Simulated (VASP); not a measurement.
# MgO (Immm) in VASP: notebook

The runs below take MgO through single point, with LDA.

Everything below comes from runs of VASP 6.6.1. Logs are shortened: lines on timing, memory, paths and dates and some standing lists are left out, and cuts for length are marked.

## (1) The cell of the first run

The structure is orthorhombic, space group Immm (No. 71). Conventional cell: a = 2.944 Å, b = 3.095 Å, c = 4.270 Å, α = 90.00°, β = 90.00°, γ = 90.00°. Within 2.8 Å of Mg (site symmetry mmm) lie 6 O at 2.14 Å. Within 2.8 Å of O (site symmetry mmm) lie 6 Mg at 2.14 Å.

## (2) Single point, LDA (strain -0.0500 x Voigt [0, 0, 0, 0, 0, 1])

INCAR

```
SYSTEM = MgO
ALGO     = Normal         ! electronic algorithm
EDIFF    = 1E-6           ! SCF threshold, eV
ENCUT    = 600            ! plane-wave cutoff, eV
GGA      = CA             ! functional
GGA_COMPAT= .FALSE.      
ISIF     = 2              ! what is computed and relaxed
ISMEAR   = 0              ! smearing method
LASPH    = .TRUE.         ! aspherical terms in the spheres
LCHARG   = .FALSE.        ! write CHGCAR
LREAL    = .FALSE.        ! projectors in reciprocal space
LWAVE    = .FALSE.        ! write WAVECAR
NBANDS   = 15             ! bands
NELM     = 120            ! most SCF steps
PREC     = Accurate       ! precision mode
SIGMA    = 0.05           ! smearing width, eV
```

KPOINTS

```
k-points
0
G
  10 10 10
  0 0 0
```

POSCAR

```
MgO
1.0
   -0.0533787500      2.1351500000      2.1351500000
    2.1351500000     -0.0533787500      2.1351500000
    2.0817712500      2.0817712500      0.0000000000
Mg O
1 1
Direct
    0.0000000000      0.0000000000      0.0000000000
    0.5000000000      0.5000000000      0.5000000000
```

Potentials or basis: VASP PAW LDA potentials, release 64 (Mg_sv, O).

Run with:

```
$ cat potpaw_LDA.64/Mg_sv/POTCAR potpaw_LDA.64/O/POTCAR > POTCAR
$ mpirun -np 1 vasp_std > vasp.out
```

OUTCAR:

```text
SYSTEM = MgO
   EDIFF = 1E-6
   ENCUT = 600
   GGA = CA
   ISIF = 2
   ISMEAR = 0
   LASPH = .TRUE.
   LREAL = .FALSE.
   NELM = 120
   PREC = Accurate

 ion  position               nearest neighbor table
   1  0.000  0.000  0.000-
   2  0.500  0.500  0.500-

  LATTYP: Found a body centered orthorhombic cell.
 ALAT       =     2.9440691355
 B/A-ratio  =     1.0512820513
 C/A-ratio  =     1.4504754486

  Lattice vectors:

 A1 = (   0.0533787500,  -2.1351500000,  -2.1351500000)
 A2 = (  -0.0533787500,   2.1351500000,  -2.1351500000)
 A3 = (   2.1351500000,  -0.0533787500,   2.1351500000)

Analysis of symmetry for initial positions (statically):
=====================================================================
 Subroutine PRICEL returns:
 Original cell was already a primitive cell.

 Routine SETGRP: Setting up the symmetry group for a
 body centered orthorhombic supercell.

 Subroutine GETGRP returns: Found  8 space group operations
 (whereof  8 operations were pure point group operations)
 out of a pool of  8 trial point group operations.

The static configuration has the point symmetry D_2h.

Analysis of symmetry for dynamics (positions and initial velocities):
=====================================================================
 Subroutine PRICEL returns:
 Original cell was already a primitive cell.

 Routine SETGRP: Setting up the symmetry group for a
 body centered orthorhombic supercell.

 Subroutine GETGRP returns: Found  8 space group operations
 (whereof  8 operations were pure point group operations)
 out of a pool of  8 trial point group operations.

The dynamic configuration has the point symmetry D_2h.

 Subroutine INISYM returns: Found  8 space group operations
 (whereof  8 operations are pure point group operations),
 and found     1 'primitive' translations

----------------------------------------------------------------------------------------

                                     Primitive cell

  volume of cell :      19.4556

  direct lattice vectors                    reciprocal lattice vectors
    -0.053378750  2.135150000  2.135150000    -0.228463985  0.228463985  0.234175585
     2.135150000 -0.053378750  2.135150000     0.228463985 -0.228463985  0.234175585
     2.081771250  2.081771250  0.000000000     0.240180087  0.240180087 -0.234175585

  length of vectors
     3.020029857  3.020029857  2.944069136     0.399036076  0.399036076  0.412566544

[... 83 lines left out ...]
   NSW    =      0    number of steps for IOM
   IBRION =     -1    ionic relax: 0-MD 1-quasi-New 2-CG
   NFREE  =      0    steps in history (QN), initial steepest desc. (CG)
   ISIF   =      2    stress and relaxation
   ISYM   =      2    0-nonsym 1-usesym 2-fastsym
   POTIM  = 0.5000    time-step for ionic-motion
   TEBEG  =    0.0;   TEEND  =   0.0 temperature during run
   PSTRESS=    0.0 pullay stress
   NELECT =      16.0000    total number of electrons
   NUPDOWN=      -1.0000    fix difference up-down
   EMIN   =  10.00;   EMAX   =-10.00  energy-range for DOS
   EFERMI =   0.00;   METHOD = LEGACY
   ISMEAR =     0;   SIGMA  =   0.05  broadening in eV -4-tet -1-fermi 0-gaus
   EFERMI_NEDOS =   21; number of points for ismear=-14 and -15
   IALGO  =     38    algorithm
   IMIX   =      4    mixing-type and parameters
     AMIX     =   0.40;   BMIX     =  1.00
     AMIX_MAG =   1.60;   BMIX_MAG =  1.00
  volume/ion in A,a.u.               =       9.73        65.65
  Fermi-wavevector in a.u.,A,eV,Ry     =   1.533794  2.898450 32.008019  2.352523
  Thomas-Fermi vector in A             =   2.640811
   LORBIT       =      0    0 simple, 1 ext, 2 COOP (PROOUT), +10 PAW based schemes
   GGA     = CA    functional components
   LHFCALC =     F    Hartree Fock is set to
   AEXX    =    0.0000 exact exchange contribution
   IVDW    =     0    specifies the selected vdW correction
   LEPSILON=     F    determine dielectric tensor
   LRPA    =     F    only Hartree local field effects (RPA)
 non-spin polarized calculation
 Gauss-broadening in eV      SIGMA  =   0.05
  energy-cutoff  :      600.00
  volume of cell :       19.46
 maximum number of plane-waves:       664
   NGX = 13   NGY = 13   NGZ = 11

 number of electron      16.0000006 magnetization

 Free energy of the ion-electron system (eV)
  ---------------------------------------------------
  ext. energy  EPLUGINS =         0.00000000
  ---------------------------------------------------
  free energy    TOTEN  =       -13.17907355 eV

  energy without entropy =      -13.17907355  energy(sigma->0) =      -13.17907355

 E-fermi :   2.9650     XC(G=0): -11.7263

 val. band max:        2.4975605222   @ k =   0.0000   0.0000   0.0000
 cond. band min:       6.5734323615   @ k =   0.0000   0.0000   0.0000
 fundamental gap:      4.0758718392
 Fermi energy:         2.9650450102

 k-point     1 :       0.0000    0.0000    0.0000
  band No.  band energies     occupation
      1     -69.1838      2.00000
      2     -36.6638      2.00000
      3     -36.6545      2.00000
      4     -36.6462      2.00000
      5     -14.4750      2.00000
      6       2.1300      2.00000
      7       2.2986      2.00000
      8       2.4976      2.00000
      9       6.5734      0.00000
     10      16.9166      0.00000
     11      17.6391      0.00000
     12      18.3314      0.00000
     13      21.4650      0.00000
     14      23.1207      0.00000
[... 401 lines left out ...]
      2     -36.7083      2.00000
      3     -36.6820      2.00000
      4     -36.6691      2.00000
      5     -13.2750      2.00000
      6      -1.2043      2.00000
      7       0.8192      2.00000
      8       1.5345      2.00000
      9      11.2907      0.00000
     10      12.1316      0.00000
     11      15.2769      0.00000
     12      19.3695      0.00000
     13      20.1851      0.00000
     14      26.4995      0.00000
     15      28.1437      0.00000

 [... further k-points ...]
[... 5 lines left out ...]
  --------------------------------------------------------------------------------------
  -------------------------------------------------------------------------------------
  Total       -1.3578102     -1.3578102     -1.4176837      0.8511211      0.0000000      0.0000000
  in kB     -111.8165299   -111.8165299   -116.7471443     70.0903590      0.0000000      0.0000000
  external PRESSURE =    -113.4600681 kB  Pullay stress =       0.0000000 kB

 VOLUME and BASIS-vectors are now :
 -----------------------------------------------------------------------------
  energy-cutoff  :      600.00
  volume of cell :       19.46
      direct lattice vectors                 reciprocal lattice vectors
    -0.053378750  2.135150000  2.135150000    -0.228463985  0.228463985  0.234175585
     2.135150000 -0.053378750  2.135150000     0.228463985 -0.228463985  0.234175585
     2.081771250  2.081771250  0.000000000     0.240180087  0.240180087 -0.234175585

 POSITION                                       TOTAL-FORCE (eV/Angst)
 -----------------------------------------------------------------------------------
      0.00000      0.00000      0.00000        -0.000000      0.000000      0.000000
      2.08177      2.08177      2.13515         0.000000     -0.000000      0.000000
 -----------------------------------------------------------------------------------
    total drift:                                0.000000     -0.000000     -0.000000

  FREE ENERGIE OF THE ION-ELECTRON SYSTEM (eV)
  ---------------------------------------------------
  free  energy   TOTEN  =       -13.1790735500 eV

  energy  without entropy=      -13.1790735500  energy(sigma->0) =      -13.17907355
```

OSZICAR:

```text
N       E                     dE             d eps       ncg     rms          rms(c)
DAV:   1     0.132654901363E+03    0.13265E+03   -0.11038E+04  5154   0.137E+03
DAV:   2    -0.102707613219E+02   -0.14293E+03   -0.13661E+03  6292   0.379E+02
DAV:   3    -0.147209898822E+02   -0.44502E+01   -0.44344E+01  6474   0.674E+01
DAV:   4    -0.147776493325E+02   -0.56659E-01   -0.56656E-01  6033   0.757E+00
DAV:   5    -0.147785005530E+02   -0.85122E-03   -0.85122E-03  6460   0.783E-01    0.843E+00
DAV:   6    -0.132470243472E+02    0.15315E+01   -0.25160E+00  5669   0.147E+01    0.285E+00
DAV:   7    -0.132083248885E+02    0.38699E-01   -0.13126E-01  5921   0.297E+00    0.169E+00
DAV:   8    -0.131802124535E+02    0.28112E-01   -0.47407E-02  6341   0.203E+00    0.342E-01
DAV:   9    -0.131790368234E+02    0.11756E-02   -0.35336E-03  5676   0.512E-01    0.803E-02
DAV:  10    -0.131790878850E+02   -0.51062E-04   -0.17094E-04  6621   0.164E-01    0.485E-02
DAV:  11    -0.131790736392E+02    0.14246E-04   -0.25214E-05  5872   0.570E-02    0.355E-03
DAV:  12    -0.131790735500E+02    0.89175E-07   -0.41315E-07  4294   0.981E-03
   1 F= -.13179074E+02 E0= -.13179074E+02  d E =-.306059E-42
```

stdout:

```text
POSCAR found type information on POSCAR MgO
 POSCAR found :  2 types and       2 ions
 scaLAPACK will be used
 LDA part: xc-table for (Slater(with rela. corr.)+CA(PZ))
 , standard interpolation
 POSCAR, INCAR and KPOINTS ok, starting setup
 FFT: planning ... GRIDC
 FFT: planning ... GRID_SOFT
 FFT: planning ... GRID
 WAVECAR not read
 entering main loop
```

It took 21 s on 1 thread of Intel Xeon Platinum 8375C at 2.90GHz (Ice Lake), shared host; peak memory 0.16 GiB.

What came out:

```
Free energy            : -13.1791 eV
Pressure               : -11.3 GPa
Band gap on the k mesh : 4.08 eV, direct
```

Caveat: the cell differs from its parent crystal (strain -0.0500 x Voigt [0, 0, 0, 0, 0, 1]); the cutoff is under 1.25 times the usual one of these potentials, so pressure, stress and relaxed cells hold a basis-set (Pulay) error.

## (3) Single point, LDA (strain +0.0750 x Voigt [0, 0, 0, 0, 0, 1])

INCAR

```
  PREC = Accurate
  ENCUT = 600
  EDIFF = 1E-6
  ISMEAR = 0
  SIGMA = 0.05
  LREAL = False
  LASPH = True
  NELM = 120
  ALGO = Normal
  ISIF = 2
  LWAVE = False
  LCHARG = True
  GGA = CA
  LELF = True
  LVHAR = True
  NBANDS = 15
  GGA_COMPAT = False
```

KPOINTS

```
regular mesh
0
Gamma
  10 10 10
```

POSCAR

```
MgO
1.0
    0.0800681250      2.1351500000      2.1351500000
    2.1351500000      0.0800681250      2.1351500000
    2.2152181250      2.2152181250      0.0000000000
Mg O
1 1
Direct
    0.0000000000      0.0000000000      0.0000000000
    0.5000000000      0.5000000000      0.5000000000
```

Potentials or basis: VASP PAW LDA potentials, release 64 (Mg_sv, O).

Run with:

```
$ cat potpaw_LDA.64/Mg_sv/POTCAR potpaw_LDA.64/O/POTCAR > POTCAR
$ mpirun -np 1 vasp_std > vasp.out
```

It took 25 s on 1 thread of Intel Xeon Platinum 8488C (Sapphire Rapids), shared host; peak memory 0.17 GiB.

It converged, with:

```
Free energy            : -13.1534 eV
Pressure               : -11.2 GPa
Band gap on the k mesh : 3.94 eV, direct
```

Stress tensor (GPa, compression positive):
```
-10.84 -10.54   0.00
-10.54 -10.84   0.00
  0.00   0.00 -11.95
```

Levels at points of the mesh, in eV from the valence-band top:
| k point | band 6 | band 7 | band 8 | band 9 | band 10 | band 11 |
| --- | --- | --- | --- | --- | --- | --- |
| (0.00, 0.00, 0.00) | -0.55 | -0.31 | 0.00 | 3.94 | 13.99 | 15.08 |
| (0.50, 0.00, 0.00) | -4.67 | -1.19 | -0.93 | 6.93 | 12.04 | 14.49 |
| (0.50, 0.50, 0.00) | -4.26 | -2.03 | -1.14 | 7.89 | 9.75 | 12.17 |
| (0.00, 0.00, 0.50) | -4.95 | -0.91 | -0.58 | 7.40 | 11.24 | 15.52 |
| (0.50, 0.00, 0.50) | -4.25 | -1.60 | -1.59 | 8.55 | 9.03 | 12.07 |

Caveat: the cell differs from its parent crystal (strain +0.0750 x Voigt [0, 0, 0, 0, 0, 1]); the cutoff is under 1.25 times the usual one of these potentials, so pressure, stress and relaxed cells hold a basis-set (Pulay) error.

## (4) Single point, LDA (strain +0.0375 x Voigt [0, 0, 0, 0, 0, 1])

INCAR

```
SYSTEM = MgO
PREC     = Accurate       ! precision mode
ENCUT    = 600            ! plane-wave cutoff, eV
EDIFF    = 1E-6           ! SCF threshold, eV
ISMEAR   = 0              ! smearing method
SIGMA    = 0.05           ! smearing width, eV
LREAL    = .FALSE.        ! projectors in reciprocal space
LASPH    = .TRUE.         ! aspherical terms in the spheres
NELM     = 120            ! most SCF steps
ALGO     = Normal         ! electronic algorithm
ISIF     = 2              ! what is computed and relaxed
LWAVE    = .FALSE.        ! write WAVECAR
LCHARG   = .TRUE.         ! write CHGCAR
GGA      = CA             ! functional
LELF     = .TRUE.         ! ELF
LVHAR    = .TRUE.       
NBANDS   = 15             ! bands
GGA_COMPAT= .FALSE.
```

KPOINTS

```
regular mesh
0
G
  10 10 10
  0 0 0
```

POSCAR

```
MgO
1.0
    0.0400340625      2.1351500000      2.1351500000
    2.1351500000      0.0400340625      2.1351500000
    2.1751840625      2.1751840625      0.0000000000
Mg O
1 1
Direct
    0.0000000000      0.0000000000      0.0000000000
    0.5000000000      0.5000000000      0.5000000000
```

Run with:

```
$ cat potpaw_LDA.64/Mg_sv/POTCAR potpaw_LDA.64/O/POTCAR > POTCAR
$ mpirun -np 1 vasp_std > vasp.out
```

Wall time 33 s (1 thread of AMD EPYC 9R45 (Zen 5), shared host); peak memory 0.14 GiB.

The run converged. Its results:

- Free energy: -13.1880 eV
- Pressure: -11.4 GPa
- Band gap on the k mesh: 4.14 eV, direct

Stress tensor (GPa, compression positive):
```
-11.30  -5.25   0.00
 -5.25 -11.30   0.00
  0.00   0.00 -11.57
```

Levels at points of the mesh, in eV from the valence-band top:
| k point | band 6 | band 7 | band 8 | band 9 | band 10 | band 11 |
| --- | --- | --- | --- | --- | --- | --- |
| (0.00, 0.00, 0.00) | -0.28 | -0.15 | 0.00 | 4.14 | 14.64 | 15.18 |
| (0.50, 0.00, 0.00) | -4.58 | -0.91 | -0.77 | 7.22 | 12.01 | 15.03 |
| (0.50, 0.50, 0.00) | -4.10 | -1.67 | -1.23 | 8.44 | 9.46 | 12.33 |
| (0.00, 0.00, 0.50) | -4.72 | -0.76 | -0.61 | 7.46 | 11.61 | 15.55 |
| (0.50, 0.00, 0.50) | -4.10 | -1.45 | -1.45 | 8.71 | 9.18 | 12.30 |

Caveat: the cell differs from its parent crystal (strain +0.0375 x Voigt [0, 0, 0, 0, 0, 1]); the cutoff is under 1.25 times the usual one of these potentials, so pressure, stress and relaxed cells hold a basis-set (Pulay) error.

## (5) Single point, LDA (strain +0.0125 x Voigt [0, 0, 0, 0, 0, 1])

INCAR

```
SYSTEM = MgO
PREC = Accurate
ENCUT = 600
EDIFF = 1E-6
ISMEAR = 0
SIGMA = 0.05
LREAL = .False.
LASPH = .True.
NELM = 120
ALGO = Normal
ISIF = 2
LWAVE = .False.
LCHARG = .True.
GGA = CA
LELF = .True.
LVHAR = .True.
NBANDS = 15
GGA_COMPAT = .False.
```

KPOINTS

```
regular mesh
0
Gamma
  10 10 10
  0 0 0
```

POSCAR

```
MgO
1.0
    0.0133446875      2.1351500000      2.1351500000
    2.1351500000      0.0133446875      2.1351500000
    2.1484946875      2.1484946875      0.0000000000
Mg O
1 1
Direct
    0.0000000000      0.0000000000      0.0000000000
    0.5000000000      0.5000000000      0.5000000000
```

Run with:

```
$ cat potpaw_LDA.64/Mg_sv/POTCAR potpaw_LDA.64/O/POTCAR > POTCAR
$ mpirun -np 1 vasp_std > vasp.out
```

Wall time 21 s (1 thread of Intel Xeon Platinum 8559C (Emerald Rapids), shared host); peak memory 0.16 GiB.

The run converged. Its results:

```yaml
Free_energy: -13.1983 eV
Pressure: -11.4 GPa
Band_gap_on_the_k_mesh: 4.24 eV, direct
```

Stress tensor (GPa, compression positive):
```
-11.44  -1.75   0.00
 -1.75 -11.44   0.00
  0.00   0.00 -11.47
```

Levels at points of the mesh, in eV from the valence-band top:
```
           k point  band 5  band 6  band 7  band 8  band 9  band 10  band 11  band 12
(0.00, 0.00, 0.00)  -16.82   -0.09   -0.05    0.00    4.24    15.08    15.25    15.43
(0.50, 0.00, 0.00)  -15.54   -4.53   -0.72   -0.67    7.40    11.98    15.40    15.52
(0.50, 0.50, 0.00)  -15.33   -4.00   -1.43   -1.28    8.76     9.32    12.42    17.87
(0.00, 0.00, 0.50)  -15.57   -4.58   -0.67   -0.62    7.48    11.85    15.58    15.69
(0.50, 0.00, 0.50)  -15.33   -4.00   -1.35   -1.35    8.80     9.28    12.42    17.99
```

Caveat: the cell differs from its parent crystal (strain +0.0125 x Voigt [0, 0, 0, 0, 0, 1]); the cutoff is under 1.25 times the usual one of these potentials, so pressure, stress and relaxed cells hold a basis-set (Pulay) error.

## (6) Single point, LDA (strain +0.0625 x Voigt [0, 0, 0, 0, 0, 1])

INCAR

```
PREC     = Accurate       # precision mode
ENCUT    = 600            # plane-wave cutoff, eV
EDIFF    = 1E-6           # SCF threshold, eV
ISMEAR   = 0              # smearing method
SIGMA    = 0.05           # smearing width, eV
LREAL    = F              # projectors in reciprocal space
LASPH    = T              # aspherical terms in the spheres
NELM     = 120            # most SCF steps
ALGO     = Normal         # electronic algorithm
ISIF     = 2              # what is computed and relaxed
LWAVE    = F              # write WAVECAR
LCHARG   = F              # write CHGCAR
GGA      = CA             # functional
NBANDS   = 15             # bands
GGA_COMPAT= F
```

KPOINTS

```
regular mesh
0
Gamma
  10 10 10
```

POSCAR

```
MgO
1.0
    0.0667234375      2.1351500000      2.1351500000
    2.1351500000      0.0667234375      2.1351500000
    2.2018734375      2.2018734375      0.0000000000
Mg O
1 1
Direct
    0.0000000000      0.0000000000      0.0000000000
    0.5000000000      0.5000000000      0.5000000000
```

Potentials or basis: VASP PAW LDA potentials, release 64 (Mg_sv, O).

Run with:

```
$ cat potpaw_LDA.64/Mg_sv/POTCAR potpaw_LDA.64/O/POTCAR > POTCAR
$ mpirun -np 1 vasp_std > vasp.out
```

Run time: 26 s. Hardware: 1 thread of AMD EPYC 9R45 (Zen 5), shared host; peak memory 0.14 GiB.

Results (log left out):

```yaml
Free_energy: -13.1676 eV
Pressure: -11.3 GPa
Band_gap_on_the_k_mesh: 4.01 eV, direct
```

Stress tensor (GPa, compression positive):
```
-11.03  -8.77   0.00
 -8.77 -11.03   0.00
  0.00   0.00 -11.79
```

Levels at points of the mesh, in eV from the valence-band top:
```
           k point  band 4  band 5  band 6  band 7  band 8  band 9  band 10  band 11  band 12  band 13
(0.00, 0.00, 0.00)  -39.20  -17.02   -0.46   -0.25    0.00    4.01    14.20    15.11    15.97    18.88
(0.50, 0.00, 0.00)  -39.21  -15.67   -4.64   -1.10   -0.88    7.03    12.03    14.67    15.24    19.52
(0.50, 0.50, 0.00)  -39.23  -15.54   -4.21   -1.91   -1.17    8.08     9.65    12.22    17.21    18.44
(0.00, 0.00, 0.50)  -39.21  -15.82   -4.87   -0.86   -0.59    7.42    11.37    15.53    16.13    20.06
(0.50, 0.00, 0.50)  -39.23  -15.52   -4.20   -1.55   -1.54    8.61     9.08    12.15    17.79    17.85
```

Caveat: the cell differs from its parent crystal (strain +0.0625 x Voigt [0, 0, 0, 0, 0, 1]); the cutoff is under 1.25 times the usual one of these potentials, so pressure, stress and relaxed cells hold a basis-set (Pulay) error.

## (7) Overview

```tsv
cell	gap on the mesh (eV)	pressure (GPa)
a = 3.020, b = 3.020, c = 2.944 Å, angles 60.8, 60.8, 61.7°, 2 atoms	4.08	-11.3
a = 3.021, b = 3.021, c = 3.133 Å, angles 58.8, 58.8, 57.5°, 2 atoms	3.94	-11.2
a = 3.020, b = 3.020, c = 3.076 Å, angles 59.4, 59.4, 58.8°, 2 atoms	4.14	-11.4
a = 3.020, b = 3.020, c = 3.038 Å, angles 59.8, 59.8, 59.6°, 2 atoms	4.24	-11.4
a = 3.020, b = 3.020, c = 3.114 Å, angles 59.0, 59.0, 57.9°, 2 atoms	4.01	-11.3
```

Alike in all rows: task single point; level LDA; potentials or basis VASP PAW LDA potentials, release 64 (Mg_sv, O); no spin polarisation; k mesh 10 × 10 × 10; cutoff (eV) 600; smearing gaussian 0.05 eV.

Caveats: the cutoff is under 1.25 times the usual one of these potentials, so pressure, stress and relaxed cells hold a basis-set (Pulay) error.

Absolute energies hang on the potentials; compare differences alone.

A closer look at the VASP input:

There is a fault in the input of the VASP runs behind these results. With these potentials the plane-wave cutoff is too low for an accurate stress. An incomplete basis shows most in the stress, where it acts as a false pressure (Pulay stress), and so also in a relaxed cell. The usual choice for stresses is about 1.3 times the largest ENMAX.

Each run in the table below was done again with the change shown and all else as before. Rows with the same label are different runs.

| run | change | quantity | first run | second run |
| --- | --- | --- | --- | --- |
| MgO, LDA, 10×10×10 mesh, Mg_sv, input cell of 9.72 Å³ per atom, LELF .TRUE., LVHAR .TRUE. | ENCUT 600 → 650 | pressure (GPa) | -11.21 | -11.56 |
| MgO, LDA, 10×10×10 mesh, Mg_sv, input cell of 9.72 Å³ per atom | ENCUT 600 → 650 | pressure (GPa) | -11.28 | -11.63 |
| MgO, LDA, 10×10×10 mesh, Mg_sv, input cell of 9.73 Å³ per atom, LELF .TRUE., LVHAR .TRUE. | ENCUT 600 → 650 | pressure (GPa) | -11.39 | -11.73 |
| MgO, LDA, 10×10×10 mesh, Mg_sv, input cell of 9.73 Å³ per atom | ENCUT 600 → 650 | pressure (GPa) | -11.35 | -11.69 |
| MgO, LDA, 10×10×10 mesh, Mg_sv, input cell of 9.73 Å³ per atom, LELF .TRUE., LVHAR .TRUE. | ENCUT 600 → 650 | pressure (GPa) | -11.45 | -11.78 |

As far as this setting goes, the second runs' values are the better ones. The other settings and the input cells are as before, and weren't tested. What the text above works out from the first values needs another look.

All runs used VASP 6.6.1, the later ones in a build with local bug fixes that don't change this comparison. The second runs took 20 s to 47 s each on one core of an Intel Xeon, on a shared host.
